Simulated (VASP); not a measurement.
# SiGe3 (P6/mmm) in VASP: notebook, part 2 of 3

VASP 6.6.1.

**4. Relaxation of cell and atoms, PBE**

Input file INCAR:

```
PREC = Accurate
ENCUT = 600
EDIFF = 1E-6
ISMEAR = 0
SIGMA = 0.1
LREAL = False
LASPH = True
NELM = 80
ALGO = Normal
ISIF = 3
LWAVE = False
LCHARG = False
GGA = PE
IBRION = 2
NSW = 90
EDIFFG = -0.04
```

Input file KPOINTS:

```
Automatic mesh
0
Gamma
  6 6 2
```

Input file POSCAR:

```
SiGe3
1.0
    2.8212659300      0.0000000000      0.0000000000
   -1.4106329600      2.4432879700      0.0000000000
    0.0000000000      0.0000000000     10.5973308500
Si Ge
1 3
Direct
    0.0000000000      0.0000000000      0.5000000000
    0.0000000000      0.0000000000      0.7500000000
    0.0000000000      0.0000000000      0.0000000000
    0.0000000000      0.0000000000      0.2500000000
```

Potentials or basis: VASP PAW PBE potentials, release 64 (Si, Ge_d).

The run is started by

```bash
$ cat potpaw_PBE.64/Si/POTCAR potpaw_PBE.64/Ge_d/POTCAR > POTCAR
$ mpirun -np 1 vasp_std > vasp.out
```

OUTCAR:

```text
PREC = Accurate
   ENCUT = 600
   EDIFF = 1E-6
   ISMEAR = 0
   LREAL = False
   LASPH = True
   NELM = 80
   ISIF = 3
   GGA = PE
   IBRION = 2
   NSW = 90
   EDIFFG = -0.04

 ion  position               nearest neighbor table
   1  0.000  0.000  0.500-   2 2.65   4 2.65
   2  0.000  0.000  0.750-   1 2.65   3 2.65
   3  0.000  0.000  0.000-   2 2.65   4 2.65
   4  0.000  0.000  0.250-   1 2.65   3 2.65

  LATTYP: Found a hexagonal cell.
 ALAT       =     2.8212659300
 C/A-ratio  =     3.7562325257

  Lattice vectors:

 A1 = (   2.8212659300,   0.0000000000,   0.0000000000)
 A2 = (  -1.4106329600,   2.4432879700,   0.0000000000)
 A3 = (   0.0000000000,   0.0000000000,  10.5973308500)

Analysis of symmetry for initial positions (statically):
=====================================================================
 Subroutine PRICEL returns:
 Original cell was already a primitive cell.

 Routine SETGRP: Setting up the symmetry group for a
 hexagonal supercell.

 Subroutine GETGRP returns: Found 24 space group operations
 (whereof 24 operations were pure point group operations)
 out of a pool of 24 trial point group operations.

The static configuration has the point symmetry D_6h.

Analysis of symmetry for dynamics (positions and initial velocities):
=====================================================================
 Subroutine PRICEL returns:
 Original cell was already a primitive cell.

 Routine SETGRP: Setting up the symmetry group for a
 hexagonal supercell.

 Subroutine GETGRP returns: Found 24 space group operations
 (whereof 24 operations were pure point group operations)
 out of a pool of 24 trial point group operations.

The dynamic configuration has the point symmetry D_6h.

 Subroutine INISYM returns: Found 24 space group operations
 (whereof 24 operations are pure point group operations),
 and found     1 'primitive' translations

----------------------------------------------------------------------------------------

                                     Primitive cell

  volume of cell :      73.0492

  direct lattice vectors                    reciprocal lattice vectors
     2.821265930  0.000000000  0.000000000     0.354450812  0.204642271  0.000000000
    -1.410632960  2.443287970  0.000000000     0.000000000  0.409284543  0.000000000
     0.000000000  0.000000000 10.597330850     0.000000000  0.000000000  0.094363384

  length of vectors
     2.821265930  2.821265931 10.597330850     0.409284543  0.409284543  0.094363384

  position of ions in fractional coordinates (direct lattice)
     0.000000000  0.000000000  0.500000000
     0.000000000  0.000000000  0.750000000
     0.000000000  0.000000000  0.000000000
     0.000000000  0.000000000  0.250000000

  ion indices of the primitive-cell ions
   primitive index   ion index
                 1           1
                 2           2
                 3           3
                 4           4

----------------------------------------------------------------------------------------

 KPOINTS: Automatic mesh
[... 28 lines left out ...]
  0.500000  0.000000  0.000000      3.000000
  0.166667  0.166667  0.000000      6.000000
  0.333333  0.166667  0.000000     12.000000
  0.333333  0.333333  0.000000      2.000000
  0.000000  0.000000  0.500000      1.000000
  0.166667  0.000000  0.500000      6.000000
  0.333333  0.000000  0.500000      6.000000
  0.500000  0.000000  0.500000      3.000000
  0.166667  0.166667  0.500000      6.000000
  0.333333  0.166667  0.500000     12.000000
  0.333333  0.333333  0.500000      2.000000
   k-points           NKPTS =     14   k-points in BZ     NKDIM =     14   number of bands    NBANDS=     27
   number of dos      NEDOS =    301   number of ions     NIONS =      4
   total plane-waves  NPLWV =  51840
   dimension x,y,z NGX =    24 NGY =   24 NGZ =   90
   dimension x,y,z NGXF=    48 NGYF=   48 NGZF=  180
   ions per type =               1   3
   NGX,Y,Z   is equivalent  to a cutoff of  14.14, 14.14, 14.12 a.u.
   NGXF,Y,Z  is equivalent  to a cutoff of  28.28, 28.28, 28.24 a.u.
 SYSTEM =  unknown system
   PREC   = accura    normal or accurate (medium, high low for compatibility)
   ISTART =      0    job   : 0-new  1-cont  2-samecut
   ICHARG =      2    charge: 1-file 2-atom 10-const
   ISPIN  =      1    spin polarized calculation?
   LNONCOLLINEAR =      F non collinear calculations
   LSORBIT =      F    spin-orbit coupling
   LASPH  =      T    aspherical Exc in radial PAW
   ENCUT  =  600.0 eV  44.10 Ry    6.64 a.u.   5.63  5.63 21.17*2*pi/ulx,y,z
   NELM   =     80;   NELMIN=  2; NELMDL= -5     # of ELM steps
   EDIFF  = 0.1E-05   stopping-criterion for ELM
   LREAL  =      F    real-space projection
   EDIFFG = -.4E-01   stopping-criterion for IOM
   NSW    =     90    number of steps for IOM
   IBRION =      2    ionic relax: 0-MD 1-quasi-New 2-CG
   NFREE  =      1    steps in history (QN), initial steepest desc. (CG)
   ISIF   =      3    stress and relaxation
   ISYM   =      2    0-nonsym 1-usesym 2-fastsym
   POTIM  = 0.5000    time-step for ionic-motion
   TEBEG  =    0.0;   TEEND  =   0.0 temperature during run
   PSTRESS=    0.0 pullay stress
   NELECT =      46.0000    total number of electrons
   NUPDOWN=      -1.0000    fix difference up-down
   EMIN   =  10.00;   EMAX   =-10.00  energy-range for DOS
   EFERMI =   0.00;   METHOD = LEGACY
   ISMEAR =     0;   SIGMA  =   0.10  broadening in eV -4-tet -1-fermi 0-gaus
   EFERMI_NEDOS =   21; number of points for ismear=-14 and -15
   IALGO  =     38    algorithm
   IMIX   =      4    mixing-type and parameters
     AMIX     =   0.40;   BMIX     =  1.00
     AMIX_MAG =   1.60;   BMIX_MAG =  1.00
  volume/ion in A,a.u.               =      18.26       123.24
  Fermi-wavevector in a.u.,A,eV,Ry     =   1.403209  2.651681 26.789813  1.968996
  Thomas-Fermi vector in A             =   2.525894
   LORBIT       =      0    0 simple, 1 ext, 2 COOP (PROOUT), +10 PAW based schemes
   GGA     = PE    functional components
   LHFCALC =     F    Hartree Fock is set to
   AEXX    =    0.0000 exact exchange contribution
   IVDW    =     0    specifies the selected vdW correction
   LEPSILON=     F    determine dielectric tensor
   LRPA    =     F    only Hartree local field effects (RPA)
 conjugate gradient relaxation of ions
 non-spin polarized calculation
 Gauss-broadening in eV      SIGMA  =   0.10
  energy-cutoff  :      600.00
  volume of cell :       73.05
 maximum number of plane-waves:      2466
 NGX is ok and might be reduce to    24
   NGX = 11   NGY = 11   NGZ = 43

--------------------------------------- Ionic step        1  -------------------------------------------

 number of electron      45.9999978 magnetization

 Free energy of the ion-electron system (eV)
  ---------------------------------------------------
  ext. energy  EPLUGINS =         0.00000000
  ---------------------------------------------------
  free energy    TOTEN  =       -17.53577183 eV

  energy without entropy =      -17.52039148  energy(sigma->0) =      -17.52808165

------------------------ aborting loop because EDIFF is reached ----------------------------------------

  FORCE on cell =-STRESS in cart. coord.  units (eV):
  Direction    XX          YY          ZZ          XY          YZ          ZX
  --------------------------------------------------------------------------------------
  -------------------------------------------------------------------------------------
  Total       -1.9373703     -1.9373703      6.3861236     -0.0000000      0.0000000     -0.0000000
  in kB      -42.4920861    -42.4920862    140.0659999     -0.0000001      0.0000000     -0.0000000
  external PRESSURE =      18.3606092 kB  Pullay stress =       0.0000000 kB
[... 95 lines left out ...]
  FREE ENERGIE OF THE ION-ELECTRON SYSTEM (eV)
  ---------------------------------------------------
  free  energy   TOTEN  =       -17.7247365986 eV

  energy  without entropy=      -17.7088081190  energy(sigma->0) =      -17.71677236

[... ionic steps 4 to 7 ...]

--------------------------------------- Ionic step        8  -------------------------------------------

 number of electron      45.9999986 magnetization

------------------------ aborting loop because EDIFF is reached ----------------------------------------
[... 71 lines left out ...]
--------------------------------------- Ionic step       10  -------------------------------------------

 number of electron      45.9999977 magnetization

 Free energy of the ion-electron system (eV)
  ---------------------------------------------------
  ext. energy  EPLUGINS =         0.00000000
  ---------------------------------------------------
  free energy    TOTEN  =       -17.76693671 eV

  energy without entropy =      -17.75671682  energy(sigma->0) =      -17.76182676

 E-fermi :   6.8912     XC(G=0): -10.9478

 val. band max:        6.8806064705   @ k =   0.1667   0.1667   0.0000
 cond. band min:       6.9524904166   @ k =   0.1667   0.1667   0.0000
 fundamental gap:      0.0718839461
 Fermi energy:         6.8912261241

 k-point     1 :       0.0000    0.0000    0.0000
  band No.  band energies     occupation
      1     -18.0623      2.00000
      2     -18.0135      2.00000
      3     -18.0135      2.00000
      4     -17.9252      2.00000
      5     -17.9252      2.00000
      6     -17.9045      2.00000
[... 440 lines left out ...]
  FREE ENERGIE OF THE ION-ELECTRON SYSTEM (eV)
  ---------------------------------------------------
  free  energy   TOTEN  =       -17.7669367099 eV

  energy  without entropy=      -17.7567168162  energy(sigma->0) =      -17.76182676

 reached required accuracy - stopping structural energy minimisation
```

CONTCAR:

```text
SiGe3
   1.00000000000000
     2.7788395031015951   -0.0000000000903721    0.0000000000000000
    -1.3894197467042528    2.4065456063837893   -0.0000000000000000
     0.0000000000000000    0.0000000000000000   11.2262229757824841
  Si              Ge
     1     3
Direct
     0.0000000000000000    0.0000000000000000    0.5000000000000000
     0.0000000000000000    0.0000000000000000    0.7384872468135905
     0.0000000000000000    0.0000000000000000    0.0000000000000000
     0.0000000000000000    0.0000000000000000    0.2615127531864094

  0.00000000E+00  0.00000000E+00  0.00000000E+00
  0.00000000E+00  0.00000000E+00  0.00000000E+00
  0.00000000E+00  0.00000000E+00  0.00000000E+00
  0.00000000E+00  0.00000000E+00  0.00000000E+00
```

Wall time 3 min (1 thread of Intel Xeon Platinum 8259CL at 2.50GHz (Skylake/Cascade Lake), shared host); peak memory 0.23 GiB.

What came out:

- Free energy: -17.7669 eV
- Relaxed volume: 18.77 Å³/atom
- Relaxed cell: a = 2.779 Å, b = 2.779 Å, c = 11.226 Å, α = 90.00°, β = 90.00°, γ = 120.00°
- Space group after relaxing (to 0.1 Å): P6/mmm (No. 191)
- Energy gained by relaxing: 57.8 meV/atom
- Ionic steps: 10
- Pressure after relaxing: -0.1 GPa

Step by step:
```csv
step,energy change (eV),largest force (eV/Å),pressure (GPa),volume (Å³)
1,0.0000,0.6126,1.84,73.05
2,-0.1632,0.3637,0.27,75.04
3,-0.1890,0.3551,0.39,74.48
4,-0.2009,0.3098,-0.05,75.00
5,-0.2143,0.1372,-1.54,76.57
6,-0.2200,0.0920,-1.41,76.35
7,-0.2277,0.0379,-0.68,75.77
8,-0.2280,0.0664,-0.61,75.66
9,-0.2305,0.0335,-0.41,75.38
10,-0.2312,0.0002,-0.11,75.07
```

Final structure:
```cif
data_structure
_symmetry_space_group_name_H-M 'P 1'
_symmetry_Int_Tables_number 1
_cell_length_a 2.7788
_cell_length_b 2.7788
_cell_length_c 11.2262
_cell_angle_alpha 90.000
_cell_angle_beta 90.000
_cell_angle_gamma 120.000
_cell_volume 75.07
loop_
_atom_site_label
_atom_site_type_symbol
_atom_site_fract_x
_atom_site_fract_y
_atom_site_fract_z
_atom_site_occupancy
Si1 Si 0.00000 0.00000 0.50000 1
Ge1 Ge 0.00000 0.00000 0.73849 1
Ge2 Ge 0.00000 0.00000 0.00000 1
Ge3 Ge 0.00000 0.00000 0.26151 1
```

Levels at points of the mesh, in eV from the Fermi level:
| k point | band 20 | band 21 | band 22 | band 23 | band 24 | band 25 | band 26 | band 27 |
| --- | --- | --- | --- | --- | --- | --- | --- | --- |
| (0.00, 0.00, 0.00) | -6.07 | -1.77 | -1.73 | 4.76 | 7.89 | 9.02 | 9.02 | 10.22 |
| (0.50, 0.00, 0.00) | -4.78 | -4.77 | -3.97 | -3.20 | -1.54 | 2.90 | 2.98 | 3.07 |
| (0.00, 0.00, 0.50) | -4.82 | -4.49 | 1.38 | 2.28 | 9.06 | 9.06 | 9.87 | 9.87 |
| (0.50, 0.00, 0.50) | -5.37 | -4.67 | -4.00 | -3.57 | -0.16 | 0.40 | 3.68 | 4.44 |

Caveat: the k points lie up to 0.44 Å⁻¹ apart in the final cell; the highest band isn't always empty, so the run may have too few bands.

(Part 2 of 3 ends here.)

Refining the calculation:

The output of one of the VASP runs behind these results (SiGe3, PBE, 6×6×2 mesh) holds a warning:

```
Your highest band is occupied at some k-points! Unless you are
performing a calculation for an insulator or semiconductor, without
unoccupied bands, you have included TOO FEW BANDS!! Please increase
the parameter NBANDS in file INCAR to ensure that the highest band
is unoccupied at all k-points. It is always recommended to include
a few unoccupied bands to accelerate the convergence of
molecular-dynamics runs (even for insulators or semiconductors),
since the presence of unoccupied bands improves wavefunction
prediction and helps to suppress 'band-crossings'.
```

With 27 bands the highest one wasn't always empty. A run without an empty band can't tell whether further states should be occupied, and if they should, its results are off.

So the calculation was run again with this line in the INCAR, all else as before:

```
NBANDS = 38
```

The warning no longer appears.

|  | first run | second run |
| --- | --- | --- |
| energy per atom, σ → 0 (eV) | -4.4405 | -4.4495 |
| relaxed volume per atom (Å³) | 18.77 | 18.77 |
| relaxed length of the first cell vector (Å) | 2.779 | 2.790 |
| relaxed length of the third cell vector (Å) | 11.226 | 11.139 |

With the change the energy per atom falls by 0.0090 eV. As far as this setting goes, the second run's values are the better ones. But the second run ends far from its input cell, whose plane waves it kept, so it should be relaxed again from there. The other settings and the input cell are as before, and weren't tested.

Both runs used VASP 6.6.1, the later one in a build with local bug fixes that don't change this comparison. The second took 185 s on one core of an Intel Xeon 6975P-C, on a shared host.
